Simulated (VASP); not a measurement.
# ZnS (Sphalerite): structure and properties in VASP, part 2 of 2

What structure and properties does r2SCAN give ZnS (Sphalerite), and how near are they to the measured ones? The start is a cell from a database of measured crystal structures.

VASP 6.6.1, plane waves and PAW; the level of theory is named at each step.

So far, least gap on mesh and path (eV): step 5 (bands along the symmetry lines (r2SCAN)) 2.73.

## (9) Band structure (HSE06)

This step: HSE06; plane waves and PAW (Zn, S) (VASP 6.6.1).

HSE06 mixes in a quarter of exact exchange at short range, at far higher cost; in semiconductors this cures much of the gap error, while metals seldom gain.

The input, INCAR:

```
SYSTEM = ZnS
PREC = Accurate
ENCUT = 400
EDIFF = 1E-06
NELM = 100
ISMEAR = 0
SIGMA = 0.05
LREAL = .FALSE.
ALGO = Normal
LHFCALC = .TRUE.
AEXX = 0.25
GGA = PE
HFSCREEN = 0.2
LASPH = .TRUE.
NBANDS = 15
PRECFOCK = Fast
LORBIT = 11
LWAVE = .FALSE.
LCHARG = .FALSE.
KPAR = 2
```

The input, POSCAR:

```
ZnS
1.0
    0.0000000000      2.6902736767      2.6902736767
    2.6902736767      0.0000000000      2.6902736767
    2.6902736767      2.6902736767      0.0000000000
Zn S
1 1
Direct
    0.0000000000      0.0000000000      0.0000000000
    0.2500000000      0.2500000000      0.2500000000
```

The input, KPOINTS:

```
Automatic mesh
0
Gamma
5 5 5
0 0 0
```

The input, KPOINTS_OPT:

```
Line mode
6
Line-mode
Reciprocal
  0.00000000   0.00000000   0.00000000 GAMMA
  0.50000000   0.00000000   0.50000000 X

  0.50000000   0.00000000   0.50000000 X
  0.50000000   0.25000000   0.75000000 W

  0.50000000   0.25000000   0.75000000 W
  0.37500000   0.37500000   0.75000000 K

  0.37500000   0.37500000   0.75000000 K
  0.00000000   0.00000000   0.00000000 GAMMA

  0.00000000   0.00000000   0.00000000 GAMMA
  0.50000000   0.50000000   0.50000000 L

  0.50000000   0.50000000   0.50000000 L
  0.62500000   0.25000000   0.62500000 U

  0.62500000   0.25000000   0.62500000 U
  0.50000000   0.25000000   0.75000000 W

  0.50000000   0.25000000   0.75000000 W
  0.50000000   0.50000000   0.50000000 L

  0.50000000   0.50000000   0.50000000 L
  0.37500000   0.37500000   0.75000000 K

  0.62500000   0.25000000   0.62500000 U
  0.50000000   0.00000000   0.50000000 X
```

PAW data sets: Zn and S (PBE family, release 64).

The run starts from files that an earlier step left in the folder.

Command:

```
$ mpirun -np 2 vasp_std
```

It took 13 min on 2 MPI ranks of AMD EPYC 7R43, shared host; peak memory 0.44 GiB; 26 min of CPU time.

The k-mesh is coarse for exact exchange; levels may shift by about 0.1 eV on a finer one.

Numbers from this step:

```yaml
scf_cycles: 7
free_energy_toten: -8.377 eV
fermi_energy: 1.713 eV
least_gap_on_mesh_and_path: 3.410 eV
least_direct_gap_on_mesh_and_path: 3.410 eV
```

Electronic bands along the path, in eV, zero at the valence-band top; v1 is the highest filled band, c1 the lowest empty one:

| point | v4 | v3 | v2 | v1 | c1 | c2 | c3 | c4 |
| --- | --- | --- | --- | --- | --- | --- | --- | --- |
| Γ | -7.44 | 0.00 | 0.00 | 0.00 | 3.41 | 7.69 | 7.69 | 7.69 |
| 0.40 of the way | -7.41 | -2.10 | -0.97 | -0.97 | 5.51 | 6.20 | 9.29 | 9.29 |
| X | -7.16 | -5.06 | -2.40 | -2.40 | 4.37 | 5.27 | 12.68 | 13.82 |
| 0.40 of the way | -7.09 | -5.01 | -2.62 | -2.59 | 4.98 | 5.86 | 11.65 | 12.09 |
| W | -6.98 | -4.90 | -3.03 | -2.93 | 6.80 | 7.62 | 9.29 | 9.44 |
| 0.40 of the way | -7.00 | -4.93 | -3.25 | -2.50 | 6.20 | 7.43 | 9.68 | 10.18 |
| K | -7.03 | -4.97 | -3.41 | -1.96 | 5.23 | 7.34 | 10.83 | 11.34 |
| 0.40 of the way | -7.38 | -4.01 | -2.39 | -0.78 | 6.20 | 8.01 | 8.21 | 9.06 |
| Γ | -7.44 | 0.00 | 0.00 | 0.00 | 3.41 | 7.69 | 7.69 | 7.69 |
| 0.40 of the way | -7.44 | -2.31 | -0.36 | -0.36 | 4.69 | 7.86 | 8.25 | 8.25 |
| L | -7.20 | -5.70 | -0.94 | -0.94 | 4.59 | 8.20 | 8.20 | 10.29 |
| 0.40 of the way | -7.15 | -5.47 | -1.93 | -1.21 | 5.53 | 7.50 | 8.92 | 10.31 |
| U | -7.03 | -4.97 | -3.41 | -1.96 | 5.23 | 7.34 | 10.83 | 11.34 |
| 0.40 of the way | -7.02 | -4.95 | -3.34 | -2.23 | 5.71 | 7.38 | 10.16 | 10.66 |
| W | -6.98 | -4.90 | -3.03 | -2.93 | 6.80 | 7.62 | 9.29 | 9.44 |
| 0.40 of the way | -7.08 | -5.12 | -2.89 | -1.84 | 6.55 | 7.08 | 9.18 | 10.79 |
| L | -7.20 | -5.70 | -0.94 | -0.94 | 4.59 | 8.20 | 8.20 | 10.29 |
| 0.40 of the way | -7.15 | -5.47 | -1.93 | -1.21 | 5.53 | 7.50 | 8.92 | 10.31 |
| K | -7.03 | -4.97 | -3.41 | -1.96 | 5.23 | 7.34 | 10.83 | 11.34 |
| jump to U | -7.03 | -4.97 | -3.41 | -1.96 | 5.23 | 7.34 | 10.83 | 11.34 |
| 0.40 of the way | -7.09 | -5.01 | -2.96 | -2.23 | 4.82 | 6.09 | 11.70 | 12.46 |
| X | -7.16 | -5.06 | -2.40 | -2.40 | 4.37 | 5.27 | 12.68 | 13.82 |

Of the projections kept (Zn, S), the largest for each band there; the rest of the weight can lie on other orbitals:

| point | v4 | v3 | v2 | v1 | c1 | c2 | c3 | c4 |
| --- | --- | --- | --- | --- | --- | --- | --- | --- |
| Γ | Zn 1.00 | S 0.77 | S 0.77 | S 0.77 | S 0.51 | Zn 0.98 | Zn 0.98 | Zn 0.98 |
| X | Zn 0.96 | Zn 0.59 | S 0.74 | S 0.74 | Zn 0.78 | Zn 0.84 | S 0.77 | Zn 0.59 |
| W | Zn 0.96 | Zn 0.51 | S 0.65 | S 0.73 | S 0.59 | Zn 0.56 | Zn 0.76 | Zn 0.76 |
| K | Zn 0.96 | Zn 0.52 | S 0.67 | S 0.73 | Zn 0.79 | Zn 0.53 | S 0.61 | Zn 0.64 |
| Γ | Zn 1.00 | S 0.77 | S 0.77 | S 0.77 | S 0.51 | Zn 0.98 | Zn 0.98 | Zn 0.98 |
| L | Zn 0.98 | S 0.57 | S 0.75 | S 0.75 | Zn 0.71 | Zn 0.92 | Zn 0.92 | S 0.78 |

The gap moves by +0.68 eV against r2SCAN, which ran on another mesh.

## (10) Bands along the symmetry lines (TB-mBJ)

This step: TB-mBJ; plane waves and PAW (Zn, S) (VASP 6.6.1).

The mesh alone shows little of the dispersion and can miss band extrema, so KPOINTS_OPT adds a path through the symmetry points after the self-consistent cycle. TB-mBJ is a local potential fitted to gaps: it costs far less than a hybrid but gives no energy.

The input, INCAR:

```
SYSTEM = ZnS
PREC = Accurate
ENCUT = 400
EDIFF = 1E-06
NELM = 150
ISMEAR = 0
SIGMA = 0.05
LREAL = .FALSE.
ALGO = Normal
METAGGA = MBJ
LASPH = .TRUE.
NBANDS = 21
LORBIT = 11
LWAVE = .FALSE.
LCHARG = .FALSE.
KPAR = 2
```

POSCAR is that of step 9.

The input, KPOINTS:

```
Automatic mesh
0
Gamma
7 7 7
0 0 0
```

KPOINTS_OPT: that of step 9 with these lines changed.

```diff
@@ -1,3 +1,3 @@
 Line mode
-6
+16
 Line-mode
```

Command:

```
$ mpirun -np 2 vasp_std
```

The job ended after 1.7 min (2 MPI ranks; peak memory 0.28 GiB; 3.4 min of CPU time).

This functional is a potential without an energy, so its energies, forces and stress mean nothing and are not read.

Numbers from this step:

```
SCF cycles                        : 49
bands                             : 21
irreducible k-points              : 20
Fermi energy                      : 2.724 eV
least gap on mesh and path        : 3.746 eV
least direct gap on mesh and path : 3.746 eV
```

Electronic bands along the path, in eV, zero at the valence-band top; v1 is the highest filled band, c1 the lowest empty one:

| point | v4 | v3 | v2 | v1 | c1 | c2 | c3 | c4 |
| --- | --- | --- | --- | --- | --- | --- | --- | --- |
| Γ | -5.27 | 0.00 | 0.00 | 0.00 | 3.75 | 7.56 | 7.56 | 7.56 |
| 0.53 of the way | -5.23 | -2.34 | -1.22 | -1.22 | 5.58 | 5.89 | 9.81 | 9.93 |
| X | -5.10 | -4.05 | -2.06 | -2.06 | 4.53 | 5.29 | 12.30 | 13.56 |
| 0.47 of the way | -5.03 | -4.07 | -2.25 | -2.25 | 5.23 | 5.96 | 10.94 | 11.30 |
| W | -4.94 | -4.10 | -2.49 | -2.47 | 6.61 | 7.32 | 9.10 | 9.14 |
| 0.47 of the way | -4.97 | -4.11 | -2.72 | -2.02 | 5.97 | 7.14 | 9.51 | 10.01 |
| K | -4.99 | -4.14 | -2.82 | -1.66 | 5.29 | 7.08 | 10.38 | 10.85 |
| 0.47 of the way | -5.25 | -2.88 | -1.65 | -0.51 | 6.01 | 7.64 | 8.03 | 8.57 |
| Γ | -5.27 | 0.00 | 0.00 | 0.00 | 3.75 | 7.56 | 7.56 | 7.56 |
| 0.53 of the way | -5.27 | -2.66 | -0.46 | -0.46 | 4.95 | 8.15 | 8.15 | 8.26 |
| L | -5.12 | -4.86 | -0.79 | -0.79 | 4.75 | 7.94 | 7.94 | 10.18 |
| 0.47 of the way | -5.09 | -4.56 | -1.78 | -1.10 | 5.68 | 7.30 | 8.81 | 9.87 |
| U | -4.99 | -4.14 | -2.82 | -1.66 | 5.29 | 7.08 | 10.38 | 10.85 |
| 0.47 of the way | -4.97 | -4.11 | -2.74 | -1.95 | 5.83 | 7.13 | 9.65 | 10.16 |
| W | -4.94 | -4.10 | -2.49 | -2.47 | 6.61 | 7.32 | 9.10 | 9.14 |
| 0.47 of the way | -5.06 | -4.39 | -2.18 | -1.39 | 6.26 | 6.95 | 8.96 | 10.09 |
| L | -5.12 | -4.86 | -0.79 | -0.79 | 4.75 | 7.94 | 7.94 | 10.18 |
| 0.47 of the way | -5.09 | -4.56 | -1.78 | -1.10 | 5.68 | 7.30 | 8.81 | 9.87 |
| K | -4.99 | -4.14 | -2.82 | -1.66 | 5.29 | 7.08 | 10.38 | 10.85 |
| jump to U | -4.99 | -4.14 | -2.82 | -1.66 | 5.29 | 7.08 | 10.38 | 10.85 |
| 0.47 of the way | -5.05 | -4.07 | -2.41 | -1.94 | 4.87 | 5.84 | 11.42 | 12.15 |
| X | -5.10 | -4.05 | -2.06 | -2.06 | 4.53 | 5.29 | 12.30 | 13.56 |

Of the projections kept (Zn, S), the largest for each band there; the rest of the weight can lie on other orbitals:

| point | v4 | v3 | v2 | v1 | c1 | c2 | c3 | c4 |
| --- | --- | --- | --- | --- | --- | --- | --- | --- |
| Γ | Zn 1.00 | S 0.73 | S 0.73 | S 0.73 | S 0.51 | Zn 0.98 | Zn 0.98 | Zn 0.98 |
| X | Zn 0.97 | Zn 0.68 | S 0.71 | S 0.71 | Zn 0.79 | Zn 0.85 | S 0.74 | Zn 0.62 |
| W | Zn 0.97 | Zn 0.52 | S 0.72 | S 0.57 | S 0.54 | Zn 0.59 | Zn 0.76 | Zn 0.75 |
| K | Zn 0.97 | Zn 0.52 | S 0.60 | S 0.70 | Zn 0.80 | Zn 0.55 | S 0.58 | Zn 0.65 |
| Γ | Zn 1.00 | S 0.73 | S 0.73 | S 0.73 | S 0.51 | Zn 0.98 | Zn 0.98 | Zn 0.98 |
| L | Zn 0.98 | S 0.63 | S 0.71 | S 0.71 | Zn 0.71 | Zn 0.93 | Zn 0.93 | S 0.77 |

The gap moves by +1.01 eV against r2SCAN.

## (11) Results

```yaml
relaxed_volume: 19.47 Å³/atom
relaxed_conventional_cell_a_b_c: 5.381, 5.381, 5.381 Å
space_group_after_relaxing_within_0p02_a: F-43m (No. 216)
band_gap: 2.73 eV, direct
gap_among_the_points_of_the_dos_mesh_alone_an_upper_bound: 2.73 eV
strongest_peak_of_eps_2_mean_over_directions: 6.92 eV
eps_1_at_zero_frequency_no_local_fields_mean: 5.58
band_gap_hse06: 3.41 eV, direct
band_gap_tb_mbj: 3.75 eV, direct
```

What this shows: With r2SCAN, ZnS (Sphalerite) relaxes to 19.47 Å³/atom in space group F-43m (held by the symmetry of the run) and has a direct gap of 2.73 eV (3.41 eV with HSE06). Against the listed cell the volume lies -1.6 %. Bands along the symmetry lines (r2SCAN): On this path the gap is direct, 2.73 eV, with the valence top at Γ and the conduction bottom at Γ. Band structure (HSE06): On this path the gap is direct, 3.41 eV, with the valence top at Γ and the conduction bottom at Γ. Bands along the symmetry lines (TB-mBJ): On this path the gap is direct, 3.75 eV, with the valence top at Γ and the conduction bottom at Γ. The other levels ran on the cell relaxed with r2SCAN, and without spin-orbit coupling unless named. Semilocal functionals usually underestimate gaps. No search among competing phases was made, and a listed structure need not be the one stable at ambient conditions. All values are for a static lattice at zero temperature.

Calculation against experiment:

| quantity | measured | r2SCAN | HSE06 | TB-mBJ |
| --- | --- | --- | --- | --- |
| lattice constant a (Å) | 5.411 | 5.381 (-0.6 %) | - | - |
| band gap (direct gap) (eV) | 3.85 | 2.73 (-1.12 eV) | 3.41 (-0.44 eV) | 3.75 (-0.10 eV) |

Cost of the run behind each band gap, in core time: r2SCAN 8.3 min, HSE06 27 min, TB-mBJ 3.4 min.

Measured values from pmc:11595366 (2024) and arxiv:0911.5022 (2009).

How well it matches: The lattice constant a is off by -0.6 %: good agreement. For the band gap, of the levels listed nearest comes TB-mBJ (-0.10 eV, good agreement) and farthest r2SCAN (-1.12 eV, a clear miss). Zero-point and thermal motion shift the measured gap. The grades are ours: good and fair within 0.7 and 1.5 % for the lattice constant a. For lattice constants the calculation has a static lattice, without zero-point motion or thermal expansion.

[Lines on the potential files, build, host, timing and source positions are cut from VASP's logs without a mark.]

[Logs are printed without paths, hosts, clocks, repeated set-up lines and the standing remarks that a program may print on its own settings, such as how far it seeks lower states.]

[Hosts, paths, dates, database ids (printed as entryN), source tags and the programs' standing remarks are cut or masked in the printed files.]
